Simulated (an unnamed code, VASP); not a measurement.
# Ga2S3 in two plane-wave programs, part 2 of 2

Aim: how closely do two programs agree when they are given the same cell, functional and k mesh? The cell is taken from a series of runs on this material, whose earlier steps may have relaxed, scaled, displaced or heated it; both programs get it as it stands.

VASP 6.6.1 and the unnamed code.

So far: The starting structure; VASP: G0W0 gap, LDA.

### 3. The unnamed code: G0W0 gap, LDA

Level of this step: the unnamed code beside VASP: G0W0 on Kohn-Sham DFT, plane waves, LDA (unnamed code).

The unnamed code runs on its PAW soft_1 files.

The same cell, functional (in two slightly different forms) and mesh now go to the unnamed code, which takes its cutoff from its data sets.

Input file input.yaml:

```yaml
crystal:
  lattice:
    - [5.386895, -3.101575, 0.0]
    - [5.386895, 3.101575, 0.0]
    - [-3.5249049757, 0.0, 6.0074160114]
  atoms:
    - { symbol: Ga, position: [0.6375703116, 0.4454619339, 0.1241519503] }
    - { symbol: Ga, position: [0.4454619339, 0.6375703116, 0.6241519503] }
    - { symbol: Ga, position: [0.2710287647, 0.1310202948, 0.1174375105] }
    - { symbol: Ga, position: [0.1310202948, 0.2710287647, 0.6174375105] }
    - { symbol: S, position: [0.9099572553, 0.0680769488, 0.984502183] }
    - { symbol: S, position: [0.0680769488, 0.9099572553, 0.484502183] }
    - { symbol: S, position: [0.4441729331, 0.2315380057, 0.5009156327] }
    - { symbol: S, position: [0.2315380057, 0.4441729331, 1.0009156327] }
    - { symbol: S, position: [0.6030508688, 0.7567026833, 0.0058027234] }
    - { symbol: S, position: [0.7567026833, 0.6030508688, 0.5058027234] }
kpoints:
  mp_grid: { grid: [2, 2, 2] }
hamiltonian:
  xc: lda
  pseudopotentials: { kind: paw, paw: { folder: soft_1 }, xc_functional: pbe }
scf:
  occupations: { method: fixed }
gw:
  n_empty_bands: 802
  ecut_chi: 140
  qp_bands: [v3, c3]
  qp_kpoints: band_edges
  screening: { model: contour_deformation }
```

The run is started by

```
$ dft run input.yaml --threads 4 --pin off --max-ram 138240MiB --backend cuda --events-out ev --progress --plain --runs-dir out --devices 1 --max-vram 26GiB
```

Numbers of over 12 decimals in the logs are rounded to 6 here.

Log:

```text
GPUs: using 1 of 1 available (devices: 1).
Engine: dft, x86_64-unknown-linux-gnu
Pseudopotentials: kind: paw
Pseudopotential: Ga, paw, valence charge 13, recommended cutoff 420 eV (normal), soft_1/Ga.paw
Pseudopotential: S, paw, valence charge 6, recommended cutoff 420 eV (normal), soft_1/S.paw
Functional definition: SPW92
  exchange = slater_x
  correlation = pw_c
concurrent solve slots: 3 of 4 are kept, ahead of what memory takes: no pass of the eigensolver takes more rounds on 3
device memory: the entry about to start is reckoned to put 3.9 GiB on a device that reports 57.4 GiB free (of which the cap on the GPU budget leaves the run 26.0 GiB)
GPU FFT provider: cuFFT
GPU libraries: cuBLAS 13.8.2, cuFFT 12.4.0, cuSOLVER 12.3.4
Crystal: 10 atoms, lattice volume = 200.742 Å³
Basis set: ecut = 420 eV, 3933 PW (Γ)
Bands: 54, of which v1, the nominal top of the filled ones, is band 44 counted from 1 (43 counted from 0)
Symmetry: 2 space group operations
Space group: Cc (ITA 9), of the structure as read, at distance tolerance 5.9e-5 Å
k-points: 6 of 8
Non-local potential: Ga, projectors of the file, l = 0: 2, l = 1: 2, l = 2: 3, l = 3: 1
Non-local potential: S, projectors of the file, l = 0: 2, l = 1: 2, l = 2: 1
PAW form: soft (Blöchl's): semilocal exchange-correlation on the pseudo side does not see the compensation charge
PAW frozen core: Ga, regenerated for the run's functional, and the local potential with it (the file was generated under x = pbe(κ = 0.804, μ = 0.219515), c = pbe(β = 0.066725))
PAW frozen core: S, regenerated for the run's functional, and the local potential with it (the file was generated under x = pbe(κ = 0.804, μ = 0.219515), c = pbe(β = 0.066725))
PAW one-centre angular grid: Ga, 590 points (default); XC on 64 Gauss nodes
PAW one-centre angular grid: S, 110 points (default); XC on 64 Gauss nodes
Initial density: superposition of atomic densities (chi_scale 0.1, normalization cell, long waves kept (reshape's long-wave potential 0.04 eV rms))
Initial wavefunctions: pseudopotential atomic-orbital guess
GPU buffer pool allocated for 97200 grid points (all kernels)
GPU transforms: local potential and band sums: pruned to the plane-wave sphere, on 45×45×48
Functional: x = slater, c = lda
SCF iter   1: F=—  HF=-20052.993132 eV  |F-HF|=—  |Δ(HF+E_count)|=         —  Δρ=5.07e-2  dr2=3.73e0  ethr=3.10e-3  ⟨swp⟩=5.3  Hψ=1211  notcnv=0  defer=44
preconditioner: auto → Resta (q_TF=auto, 2.378 Å⁻¹)  ε∞=3.9  [insulator: Δε(μ)=2.041 eV  Ē_g=14.439 eV  n_scr=52 (ndim 8)  ℏωp=24.6 eV  f_vac=0.000  ε∞_Penn≈3.9]
SCF iter   2: F=—  HF=-20052.041051 eV  |F-HF|=—  |Δ(HF+E_count)|=   9.52e-1  Δρ=2.38e-2  dr2=8.90e-1  ethr=3.10e-3  ⟨swp⟩=3.5  Hψ=661  notcnv=0  defer=47
SCF iter   3: F=—  HF=-20051.729204 eV  |F-HF|=—  |Δ(HF+E_count)|=   3.12e-1  Δρ=6.30e-3  dr2=6.42e-2  ethr=1.01e-3  ⟨swp⟩=3.0  Hψ=596  notcnv=0  defer=47
SCF iter   4: F=—  HF=-20051.681332 eV  |F-HF|=—  |Δ(HF+E_count)|=   4.79e-2  Δρ=2.18e-3  dr2=9.56e-3  ethr=7.30e-5  ⟨swp⟩=2.8  Hψ=584  notcnv=0  defer=48
SCF iter   5: F=—  HF=-20051.682165 eV  |F-HF|=—  |Δ(HF+E_count)|=   8.34e-4  Δρ=7.49e-4  dr2=1.30e-3  ethr=1.09e-5  ⟨swp⟩=2.0  Hψ=574  notcnv=0  defer=48
SCF iter   6: F=—  HF=-20051.682177 eV  |F-HF|=—  |Δ(HF+E_count)|=   1.20e-5  Δρ=1.77e-4  dr2=8.27e-5  ethr=1.48e-6  ⟨swp⟩=2.0  Hψ=419  notcnv=0  defer=48
SCF iter   7: F=—  HF=-20051.682195 eV  |F-HF|=—  |Δ(HF+E_count)|=   1.75e-5  Δρ=6.62e-5  dr2=7.84e-6  ethr=9.39e-8  ⟨swp⟩=3.0  Hψ=589  notcnv=0  defer=47
SCF iter   8: F=—  HF=-20051.682196 eV  |F-HF|=—  |Δ(HF+E_count)|=   1.04e-6  Δρ=2.00e-5  dr2=1.05e-6  ethr=8.91e-9  ⟨swp⟩=2.0  Hψ=562  notcnv=0  defer=47
SCF iter   9: F=—  HF=-20051.682196 eV  |F-HF|=—  |Δ(HF+E_count)|=   1.88e-7  Δρ=1.18e-5  dr2=1.98e-7  ethr=1.19e-9  ⟨swp⟩=2.0  Hψ=562  notcnv=0  defer=47
SCF iter  10: F=-20051.682196 eV  HF=-20051.682196 eV  |F-HF|=3.36e-8  |Δ(HF+E_count)|=   1.65e-7  Δρ=3.44e-6  dr2=1.72e-8  ethr=1.14e-10  ⟨swp⟩=12.3  Hψ=1632  notcnv=0
SCF 1 converged in 10 iterations: F = -20051.682196 eV  dr2 = 1.72e-8
  greatest PAW one-centre occupation: 0.995 electrons in one spin orbital (limit 2), on the Ga atom at site 0 (counted from 0), in its partial waves of l = 2
concurrent solve slots: 3 of 4 are kept, ahead of what memory takes: no pass of the eigensolver takes more rounds on 3
device memory: the entry about to start is reckoned to put 4.9 GiB on a device that reports 57.3 GiB free (of which the cap on the GPU budget leaves the run 26.0 GiB)
NSCF: frozen V_eff on 6 k-points
the band table was solved once the SCF had ended and its energy, with any forces and stress, was formed, with the checks that follow a solve (1448 applications of the Hamiltonian). They found nothing against the state; the energy, forces and stress were not computed again (output.eigenvalues in the input reference)
concurrent solve slots: 3 of 4 are kept, ahead of what memory takes: no pass of the eigensolver takes more rounds on 3
device memory: the entry about to start is reckoned to put 7.0 GiB on a device that reports 57.4 GiB free (of which the cap on the GPU budget leaves the run 26.0 GiB)
NSCF: frozen V_eff on 6 k-points
G₀W₀ screening: q 1/6
[... further progress lines ...]
device memory: the entry about to start is reckoned to put 1.1 GiB on a device that reports 57.2 GiB free (of which the cap on the GPU budget leaves the run 26.0 GiB)
NSCF: frozen V_eff on 1 k-points
device memory: the entry about to start is reckoned to put 1.2 GiB on a device that reports 57.2 GiB free (of which the cap on the GPU budget leaves the run 26.0 GiB)
NSCF: frozen V_eff on 1 k-points
device memory: the entry about to start is reckoned to put 1.1 GiB on a device that reports 57.2 GiB free (of which the cap on the GPU budget leaves the run 26.0 GiB)
NSCF: frozen V_eff on 1 k-points
SCF converged after 10 iterations
Free energy (F): -20051.682196 eV
Harris-Foulkes:  -20051.682196 eV  (|F-HF|=3.36e-8)
Internal energy: -20051.682196 eV  (E = F + TS)
E sigma→0 (E₀):  -20051.682196 eV
Fermi energy:    6.332897 eV
--- Per-component energies (eV) ---
  E_band       = -316.912958
  E_kinetic    = 1087.902205
  E_local      = -7694.285622  (includes V_loc(G=0)·N_el)
  E_nonlocal   = -145.031861
  E_hartree    = 4437.658269
  E_xc         = -781.224124
  E_vxc        = -723.281131  (∫ρ·V_xc dr)
  E_paw        = -11132.587022  (= ΣΔE_a)
  E_vpaw       = -1717.531764  (= ΣTr[D̂ρ^β])
  E_aug_tail   = -0.000890  (compensation charges beyond the density's cutoff)
  E_ewald      = -5831.946263
  E_core_change = 7.833111  (= ΣΔE_core)
  E_smearing   = -0.000000  (= −TS)
  E_closure    = 0.000000  (closes the sum)
  Σ components = -20051.682196   (vs F -20051.682196, Δ=0.00e0)
--- Band table (eV; the first three rows and the last of 6) ---
  k-point 0: bands = [... 40 lower, 5.3500, 5.7293, 5.9075, 6.3329, 8.0711, 8.5958, 9.3576, 9.6092, ... 6 higher]
  k-point 1: bands = [... 40 lower, 5.3159, 5.3159, 5.7997, 5.7997, 9.2214, 9.2214, 9.5520, 9.5520, ... 6 higher]
  k-point 2: bands = [... 40 lower, 4.6476, 4.9245, 5.0447, 6.1532, 8.5741, 8.6421, 9.3834, 9.8809, ... 6 higher]
  k-point 5: bands = [... 40 lower, 4.7108, 4.7108, 5.6432, 5.6432, 8.6030, 8.6030, 9.6037, 9.6037, ... 6 higher]
--- G₀W₀: contour deformation, 7 samples at zero and on the imaginary axis and 1 off it, 8 q-points, 802 empty bands' worth ---
  eigenvalues of the whole cell's RPA ε∞ on this k-mesh (on a slab, of 1 + 4πα/V) = 7.6717, 7.9595, 8.4176; static W/v taken at q = 0 is 0.124769
  gw.qp_kpoints: band_edges: 6 of 6 stored k-points solved, in 1 pass; an edge of the gap read off the rows below is read off those points alone
    ik  band        ε_KS         Σx   Σc(E_QP)       V_xc       Z   E_QP_lin       E_QP  E_QP is
     0    42      5.7293   -19.4161     2.0366   -16.7594  0.7486     5.1016     5.1093  root
     0    43      5.9075   -19.3124     2.1222   -16.5573  0.7464     5.2663     5.2747  root
     0    44      6.3329   -18.8565     2.2148   -15.9903  0.7416     5.6720     5.6816  root
     0    45      8.0711   -10.1753    -4.3781   -15.1960  0.7749     8.7212     8.7136  root
     0    46      8.5958    -9.6581    -4.3760   -14.7121  0.7748     9.2824     9.2737  root
     0    47      9.3576    -9.4850    -4.5040   -14.6398  0.7707    10.0173    10.0084  root
     1    42      5.3159   -19.2834     2.1845   -16.4602  0.7477     4.6685     4.6771  root
     1    43      5.7997   -18.8647     2.2793   -15.9241  0.7413     5.1283     5.1385  root
     1    44      5.7997   -18.8647     2.2793   -15.9241  0.7413     5.1283     5.1385  root
     1    45      9.2214    -9.7561    -4.5873   -15.0475  0.7698     9.9357     9.9255  root
     1    46      9.2214    -9.7561    -4.5873   -15.0475  0.7698     9.9357     9.9255  root
     1    47      9.5520    -6.6810    -4.2563   -11.3824  0.7848    10.0008     9.9971  root
     2    42      4.9245   -18.4594     2.3223   -15.4801  0.7404     4.2572     4.2677  root
     2    43      5.0447   -18.2328     2.4350   -15.1292  0.7349     4.3636     4.3761  root
     2    44      6.1532   -18.4849     2.3229   -15.4928  0.7383     5.4732     5.4840  root
     2    45      8.5741    -9.0783    -4.2290   -13.8927  0.7781     9.1657     9.1594  root
     2    46      8.6421    -9.2185    -4.2591   -14.0715  0.7776     9.2424     9.2360  root
     2    47      9.3834   -10.0859    -4.5357   -15.2978  0.7669    10.0691    10.0596  root
     3    42      5.0452   -18.6597     2.2835   -15.7251  0.7423     4.3843     4.3941  root
     3    43      5.2668   -18.0580     2.4945   -14.8862  0.7324     4.5759     4.5895  root
     3    44      5.6266   -18.1206     2.3770   -15.0713  0.7367     4.9427     4.9544  root
     3    45      8.5677    -8.6343    -4.1926   -13.4104  0.7804     9.1574     9.1513  root
     3    46      9.1483    -9.8287    -4.4521   -14.9402  0.7703     9.8165     9.8077  root
     3    47      9.5628    -9.7296    -4.5575   -14.9701  0.7672    10.2558    10.2458  root
[...]
4    46      9.1808    -9.7286    -4.4691   -14.8599  0.7713     9.8518     9.8430  root
     4    47      9.3250    -9.7977    -4.5233   -14.9849  0.7687     9.9979     9.9889  root
     5    42      4.7108   -18.4890     2.3238   -15.5200  0.7392     4.0551     4.0656  root
     5    43      5.6432   -18.4323     2.3759   -15.3823  0.7371     4.9577     4.9691  root
     5    44      5.6432   -18.4323     2.3759   -15.3823  0.7371     4.9577     4.9691  root
     5    45      8.6030    -9.2560    -4.2459   -14.0985  0.7776     9.2061     9.1995  root
     5    46      8.6030    -9.2560    -4.2459   -14.0985  0.7776     9.2061     9.1995  root
     5    47      9.6037    -9.1435    -4.5390   -14.3304  0.7702    10.2605    10.2516  root
```

The job ended after 21 s (1 × NVIDIA H100 80GB HBM3 (shared by up to 3 runs) with 4 threads of AMD EPYC 7R13 (Zen 3), shared host; peak memory 2.1 GiB).

### 4. Comparison

Known differences besides the potentials themselves: the two LDA forms differ slightly; fixed occupations in the unnamed code, narrow Gaussian smearing in VASP; the cutoff is 420 eV in the unnamed code and 430 eV in VASP; VASP's log shows a relativistic correction to its local exchange, the unnamed code's none; the unnamed code integrates over frequency by contour deformation, VASP on a grid of NOMEGA points; the unnamed code's G0W0 levels solve the quasiparticle equation, VASP's are linearised. Total energies have different zeros and are not compared.

Compared:

| quantity | unnamed code | VASP | difference |
| --- | --- | --- | --- |
| G0W0 gap on the mesh (eV) | 3.03 | 3.08 | -0.05 |
| Kohn-Sham gap under it (eV) | 1.74 | 1.76 | -0.02 |

### 5. What came out

| Item | Value |
| --- | --- |
| difference in G0W0 gap on the mesh (G0W0 gap, LDA) | -0.052 eV |

In words: The difference in G0W0 gap on the mesh is -0.052 eV (G0W0 gap, LDA). How closely two codes agree says nothing of how well the functional describes the real material.

[Lines on the potential files, build, host, timing and source positions are cut from VASP's logs without a mark.]

[Logs are printed without paths, hosts, clocks, repeated set-up lines and the standing remarks that a program may print on its own settings, such as how far it seeks lower states.]

[Hosts, paths, dates, database ids (printed as entryN), source tags and the programs' standing remarks are cut or masked in the printed files.]
